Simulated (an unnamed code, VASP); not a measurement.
**Co2Ru (Co-Ru-Co stack, (111) layers) in two plane-wave programs**

Aim: how closely do two programs agree when they are given the same cell, functional and k mesh? The cell is taken from a series of runs on this material, whose earlier steps may have relaxed, scaled, displaced or heated it; both programs get it as it stands.

Program: the unnamed code. Level of theory: plane waves, with VASP 6.6.1 beside it; LDA. Results are calculated unless marked as measured.

### 1. Starting point

The cell holds 3 atoms: 2 Co and 1 Ru. Its edges and angles: a = 2.508 Å, b = 2.508 Å, c = 32.529 Å, α = 90.0°, β = 90.0°, γ = 120.0°. It derives from Co2Ru. Vacuum lies along c.

### 2. The unnamed code: zone-centre phonons, LDA

The unnamed code runs on its PAW soft_1 files.

Second derivatives magnify differences that forces hide, and they need a tight electronic threshold.

Contents of input.yaml:

```yaml
crystal:
  lattice:
    - [2.508006452, 0.0, 0.0]
    - [-1.254003226, 2.1719973003, 0.0]
    - [0.0, 0.0, 32.5290788497]
  atoms:
    - { symbol: Co, position: [0.0, 0.0, 0.1743505185], spin: 1.26 }
    - { symbol: Ru, position: [0.3333333333, 0.6666666667, 0.2361662325], spin: 0.15 }
    - { symbol: Co, position: [0.6666666667, 0.3333333333, 0.2979819466], spin: 1.26 }
  periodic: [true, true, false]
kpoints:
  mp_grid: { grid: [8, 8, 1] }
hamiltonian:
  xc: lda
  pseudopotentials: { kind: paw, paw: { folder: soft_1 }, xc_functional: pbe }
scf:
  occupations: { method: gaussian, width: 0.15 }
output:
  eigenvalues: true
  populations: true
magnetization:
  spin_polarized: true
phonons:
  method: dfpt
  qmesh: [2, 2, 1]
  temperatures: { t_max: 1000, t_step: 50 }
  qpath:
    path:
      - [0.0, 0.0, 0.0]
      - [0.5, 0.0, 0.0]
      - [0.33333333, 0.33333333, 0.0]
      - [0.0, 0.0, 0.0]
    npoints: 10
```

Command:

```
dft run input.yaml --threads 4 --pin off --max-ram 12288MiB --backend cpu --events-out ev --progress --plain --runs-dir out
```

Some long numbers in the logs are rounded to 6 decimals here.

The log of the run:

```text
Warning: crystal.symmetry: narrowed to the stabiliser of the run's FFT grids — unitary ops 12 → 6. A phonons.method: dfpt run fills in the rows of the dynamical matrix that it does not solve by its symmetry operations, which is exact only for operations that map its FFT grids onto themselves: filled in by any other, the frequencies could depend on the order in which like atoms are typed, or, by more than the grids' own error, on where the crystal sits among the grids' points. Excluded: 6 operations. The run can therefore solve more perturbations, solve them on more k-points, or both, and cost more. [rest of the remark cut]
Engine: dft, aarch64-unknown-linux-gnu
Pseudopotentials: kind: paw
Pseudopotential: Co, paw, valence charge 17, recommended cutoff 420 eV (normal), soft_1/Co.paw
Pseudopotential: Ru, paw, valence charge 16, recommended cutoff 420 eV (normal), soft_1/Ru.paw
Functional definition: SPW92
  exchange = slater_x
  correlation = pw_c
Crystal: 3 atoms, lattice volume = 177.198 Å³
Basis set: ecut = 420 eV, 3475 PW (Γ), exchange–correlation on 36×36×450 points (8 copies of the dense FFT grid, shifted against one another)
Bands: 32, of which v1, the nominal top of the filled ones, is band 25 counted from 1 (24 counted from 0)
Symmetry: 12 space group operations
Space group: P-3m1 (ITA 164), of the structure as read, at distance tolerance 5.6e-5 Å
Magnetic group: BNS 164.85 (UNI 1315), of the structure as read, at distance tolerance 5.6e-5 Å
k-points: 10 of 64
Non-local potential: Co, projectors of the file, l = 0: 3, l = 1: 2, l = 2: 3, l = 3: 1
Non-local potential: Ru, projectors of the file, l = 0: 3, l = 1: 2, l = 2: 2, l = 3: 1
PAW form: soft (Blöchl's): semilocal exchange-correlation on the pseudo side does not see the compensation charge
PAW frozen core: Co, regenerated for the run's functional, and the local potential with it (the file was generated under x = pbe(κ = 0.804, μ = 0.219515), c = pbe(β = 0.066725))
PAW frozen core: Ru, regenerated for the run's functional, and the local potential with it (the file was generated under x = pbe(κ = 0.804, μ = 0.219515), c = pbe(β = 0.066725))
PAW one-centre angular grid: Co, 590 points (default); XC on 64 Gauss nodes
PAW one-centre angular grid: Ru, 590 points (default); XC on 64 Gauss nodes
Initial density: superposition of atomic densities (neutral atoms: chi_scale 0, normalization atom)
Starting moments: Σ|m| = 2.67 μB on 3 of 3 sites
Initial wavefunctions: pseudopotential atomic-orbital guess
Functional: x = slater, c = lda
SCF 1 converged in 20 iterations: F = -15881.349122 eV  dr2 = 2.70e-13
  greatest PAW one-centre occupation: 1.002 electrons in one spin orbital (limit 2), on the Co atom at site 2 (counted from 0), in its partial waves of l = 1
Symmetry: 6 space group operations
k-points: 10 of 64 (time reversal used)
[...]
SCF 2 converged in 11 iterations: F = -15881.433275 eV  dr2 = 2.55e-8
SCF 3 converged in 2 iterations: F = -15881.433275 eV  dr2 = 1.34e-8
Stability of the state it starts from, as read at its close in the collinear treatment: not read negative (lowest Ritz value 0.45 of the free energy's curvature over one without interaction, by its minimisation under the symmetry group of the SCF that read it); nothing settles its magnetic order
Starting moments: Σ|m| = 2.88 μB on 2 of 3 sites; this step starts from the density that it was given
iter 1 solved again at ethr=4.43e-6 eV; its pass at ethr=3.10e-3 eV (dr2=2.21e-3 eV) is discarded
SCF iter   1: F=—  HF=-15881.433387 eV  |F-HF|=—  |Δ(HF+E_count)|=         —  Δρ=7.07e-6 (↑7.07e-6 ↓6.55e-6)  dr2=2.33e-7  dr2_m=8.12e-10  M=-0.000 μB ∫|m|=3.078 μB  β_m=0.30  ethr=4.43e-6  ⟨swp⟩=4.8  Hψ=7349  notcnv=0
eigensolver tolerance schedule: the retry pair's looser diagonalisation over-reported the residual by 9502.37 of it (diagonalisation noise at an unbounded share of the residual, at the tolerance the schedule requests for it); recorded, not acted on — ethr = c·dr2/N_el stays at c = 1.0e-1
preconditioner: auto → LDOS  [metal: Δε(μ)=0.060 eV  Ē_g=6.127 eV  σ=0.150 eV  W_gap=0.22  n_scr=22 (ndim 8)  ℏωp=14.2 eV  f_vac=0.760  D(μ)=4.03/eV (n_scr^D=20)]
spin=Collinear: LDOS preconditioning applied to the charge; magnetization (m = ρ↑ − ρ↓) channel mixes plain (no charge-response kernel on spin).
SCF iter   2: F=—  HF=-15881.433275 eV  |F-HF|=—  |Δ(HF+E_count)|=   1.11e-4  Δρ=5.90e-6 (↑5.90e-6 ↓5.12e-6)  dr2=1.46e-7  dr2_m=1.11e-9  M=-0.000 μB ∫|m|=3.078 μB  β_m=0.23  ethr=4.66e-10  ⟨swp⟩=6.9  Hψ=2853  notcnv=0
SCF iter   3: F=—  HF=-15881.433275 eV  |F-HF|=—  |Δ(HF+E_count)|=  6.18e-10  Δρ=3.47e-6 (↑3.47e-6 ↓2.85e-6)  dr2=5.28e-8  dr2_m=3.26e-10  M=-0.000 μB ∫|m|=3.078 μB  β_m=0.43  ethr=2.91e-10  ⟨swp⟩=1.8  Hψ=769  notcnv=0
SCF iter   4: F=—  HF=-15881.433275 eV  |F-HF|=—  |Δ(HF+E_count)|=   1.99e-9  Δρ=4.54e-7 (↑4.54e-7 ↓4.27e-7)  dr2=2.02e-9  dr2_m=1.59e-11  M=-0.000 μB ∫|m|=3.078 μB  β_m=0.51  ethr=1.06e-10  ⟨swp⟩=3.5  Hψ=1373  notcnv=0
SCF iter   5: F=—  HF=-15881.433275 eV  |F-HF|=—  |Δ(HF+E_count)|=   3.48e-9  Δρ=8.12e-7 (↑8.12e-7 ↓8.03e-7)  dr2=3.86e-9  dr2_m=3.94e-11  M=-0.000 μB ∫|m|=3.078 μB  β_m=0.51  ethr=4.04e-12  ⟨swp⟩=3.6  Hψ=1536  notcnv=0
SCF iter   6: F=—  HF=-15881.433275 eV  |F-HF|=—  |Δ(HF+E_count)|=   1.83e-9  Δρ=6.00e-7 (↑5.34e-7 ↓6.00e-7)  dr2=1.76e-9  dr2_m=1.03e-11  M=-0.000 μB ∫|m|=3.078 μB  β_m=0.38  ethr=4.04e-12  ⟨swp⟩=1.8  Hψ=772  notcnv=0
SCF iter   7: F=—  HF=-15881.433275 eV  |F-HF|=—  |Δ(HF+E_count)|=   2.66e-9  Δρ=5.21e-7 (↑4.72e-7 ↓5.21e-7)  dr2=1.22e-9  dr2_m=5.37e-12  M=-0.000 μB ∫|m|=3.078 μB  β_m=0.69  ethr=3.51e-12  ⟨swp⟩=1.6  Hψ=752  notcnv=0
SCF iter   8: F=—  HF=-15881.433275 eV  |F-HF|=—  |Δ(HF+E_count)|=   1.43e-9  Δρ=2.74e-7 (↑2.42e-7 ↓2.74e-7)  dr2=3.14e-10  dr2_m=2.02e-12  M=-0.000 μB ∫|m|=3.078 μB  β_m=0.72  ethr=2.43e-12  ⟨swp⟩=2.4  Hψ=927  notcnv=0
SCF iter   9: F=—  HF=-15881.433275 eV  |F-HF|=—  |Δ(HF+E_count)|=  2.26e-10  Δρ=1.01e-7 (↑1.01e-7 ↓7.71e-8)  dr2=3.29e-11  dr2_m=1.10e-12  M=0.000 μB ∫|m|=3.078 μB  β_m=0.74  ethr=1.00e-12  ⟨swp⟩=2.6  Hψ=1036  notcnv=0
SCF iter  10: F=-15881.433275 eV  HF=-15881.433275 eV  |F-HF|=5.82e-11  |Δ(HF+E_count)|=  5.82e-11  Δρ=3.93e-8 (↑3.93e-8 ↓2.95e-8)  dr2=4.54e-12  dr2_m=9.50e-13  M=0.000 μB ∫|m|=3.078 μB  ethr=1.00e-12  ⟨swp⟩=14.0  Hψ=5018  notcnv=0
SCF 4 converged in 10 iterations: F = -15881.433275 eV  dr2 = 4.54e-12
  greatest PAW one-centre occupation: 1.002 electrons in one spin orbital (limit 2), on the Co atom at site 0 (counted from 0), in its partial waves of l = 1
phonons: the bands overlap, so this run is a metal and interpolates without the dipole-dipole term. If the crystal is really an insulator or semiconductor, its LO-TO splitting is missing
NSCF: frozen V_eff on 10 k-points
WARN: eigensolver did not converge (σ=↑ k=0): 1 band(s) unlocked after 2 eigensolves, warm-restarted (20 sweeps on the last) at ethr=1.98e-12 eV (storage-precision floor; scheduled 1.00e-12 eV) (lowest unlocked band 31, counted from 0; max residual 7.25e-4 eV among the unlocked bands, 7.25e-4 eV over every band; other slots of this pass that fall short are told together in one closing line; warning suppressed until the next SCF loop or pass starts)
WARN: eigensolver did not converge in 16 slots of this pass, the one above among them; of largest residual over every band (σ=↓ k=9): 1 band(s) unlocked (lowest unlocked band 31, counted from 0; max residual 2.34e-3 eV among the unlocked bands, 2.34e-3 eV over every band); of lowest unlocked band (σ=↑ k=0): band 31
NSCF: frozen V_eff on 21 k-points
DFPT response loops at q = (0, 0, 0) (fractional): preconditioner auto → none (partly filled bands, converged f_vac=0.760); β = 0.30; Broyden in place of MSR1
NSCF: frozen V_eff on 42 k-points
DFPT response loops at q = (0, -0.5, 0) (fractional): preconditioner auto → none (partly filled bands, converged f_vac=0.760); β = 0.30; Anderson in place of MSR1
SCF converged after 10 iterations
Magnetization: 0.0000 μB (25.0000 up, 25.0000 down)
Absolute magnetization: 3.0825 μB (∫|ρ↑−ρ↓|, with the PAW one-centre terms)
Spin contamination: 1.2910 ħ² per cell (⟨S²⟩ above its minimum at these occupations)
Per-site moments (μB) at R_I (Å): [(1.441959, 1.022139), (2.4895169497769777e-8, 1.022139), (-1.441958, 1.022139)]
Free energy (F): -15881.433275 eV
Harris-Foulkes:  -15881.433275 eV  (|F-HF|=5.82e-11)
Internal energy: -15881.387894 eV  (E = F + TS)
E sigma→0 (E₀):  -15881.410585 eV
Entropy (-TS):   -0.045381 eV (-15.127 meV/atom)
Fermi energy:    -5.266733 eV
--- Per-component energies (eV) ---
  E_band       = -1810.978167
  E_kinetic    = 1049.564145
  E_local      = -263148.736616  (includes V_loc(G=0)·N_el)
  E_nonlocal   = 1298.455851
  E_hartree    = 130421.697350
  E_xc         = -352.569601
  E_vxc        = -451.683878  (∫ρ·V_xc dr)
  E_paw        = -6400.085489  (= ΣΔE_a)
  E_vpaw       = -1401.972939  (= ΣTr[D̂ρ^β])
  E_aug_tail   = 0.000569  (compensation charges beyond the density's cutoff)
  E_ewald      = 121248.877710
  E_core_change = 1.408187  (= ΣΔE_core)
  E_smearing   = -0.045381  (= −TS)
  E_closure    = 0.000000  (closes the sum)
  Σ components = -15881.433275   (vs F -15881.433275, Δ=0.00e0)
--- Band table (eV; the first three rows and the last of 20) ---
  k-point 0 ↑: bands = [... 21 lower, -6.5825, -6.5825, -6.2684, -6.2684, -6.0435, -5.2256, -5.2256, -4.7535, ... 3 higher]
  k-point 1 ↑: bands = [... 21 lower, -6.8720, -6.5901, -6.5633, -6.0949, -6.0176, -5.5067, -5.2857, -4.6112, ... 3 higher]
  k-point 2 ↑: bands = [... 21 lower, -6.7434, -6.5278, -6.1961, -6.1691, -5.5680, -5.1705, -5.0489, -4.2083, ... 3 higher]
  k-point 9 ↓: bands = [... 21 lower, -6.5644, -6.3933, -5.9033, -5.2232, -4.7159, -4.2193, -0.1984, 0.6877, ... 3 higher]
--- Phonons (Γ-DFPT): 6 representative perturbations + reference (Σ response iterations 22) ---
  ASR residual: 4.204e-5 → 0.000e0 eV/Å²; symmetrization residual: 6.268e-6 eV/Å²
  ASR residual per site (eV/Å²): 4.20e-5 3.34e-5 7.73e-6
  Γ frequencies (cm⁻¹): 0.00 0.00 0.00 108.58 108.58 142.57 142.57 214.26 256.68
--- Phonons (arbitrary-q DFPT): 2 irreducible q on the 2×2×1 mesh ---
  q = [0.0000, 0.0000, 0.0000] (star 1, of the zone-centre solve; hermiticity 9.51e-7, symmetrization 2.42e-12): -0.00 0.00 0.00 108.58 108.58 142.57 142.57 214.26 256.68
  q = [0.0000, -0.5000, 0.0000] (star 3, 9 solved perturbations in 189 linear systems a pass and spin channel, the states on 21 of 64 k-point pairs; hermiticity 1.60e-7, symmetrization 6.48e-14): 102.30 137.61 158.44 201.26 206.43 209.05 211.76 243.15 306.73
  sum rule: each row above includes the acoustic sum rule's correction from the zone centre's row sums; it moved no ω² by more than (0.44 cm⁻¹)²
  mesh force constants: q→R imaginary residual 1.09e-17; ASR residual 4.204e-5 → 0.000e0 eV/Å²; symmetrization residual 1.421e-14 eV/Å²
  interpolated dispersion: 31 rows × 9 modes
  density of states and harmonic sums: on the 28×28×1 q-mesh, interpolated from the force constants of a 2×2×1 supercell (no non-analytic term)
  largest difference from the sums on the solved wave vectors: F 1.39e-1 eV, S 2.03e-4 and C_V 6.43e-5 eV/K
  zero-point energy: 0.101363 eV/cell   skipped modes (ω ≤ 0): 3   left out of the sums: 4.25e-4 of the cell's modes: C_V's classical limit lies that fraction below 3 k_B per atom; for a crystal, a wire or a layer, F and S can be off by more, and a phonons.interpolated_qmesh denser along its periods is the remedy for the sampling
--- Löwdin populations: 3 sites ---
  site symbol       q [e]    m [muB]
     0     Co     16.7022     1.4673
     1     Ru     16.0836     0.0000
     2     Co     16.7022    -1.4673
  spilling = 0.010239 (of n_electrons = 50.000000)
```

Elapsed: 2.8 min, on 4 threads of Arm Neoverse V1, shared host; peak memory 1.9 GiB.

[end of part 1 of 2]

[Lines on the potential files, build, host, timing and source positions are cut from VASP's logs without a mark.]

[Logs are printed without paths, hosts, clocks, repeated set-up lines and the standing remarks that a program may print on its own settings, such as how far it seeks lower states.]

[Hosts, paths, dates, database ids (printed as entryN), source tags and the programs' standing remarks are cut or masked in the printed files.]

[VASP runs that did not converge can be left out without a line of their own.]
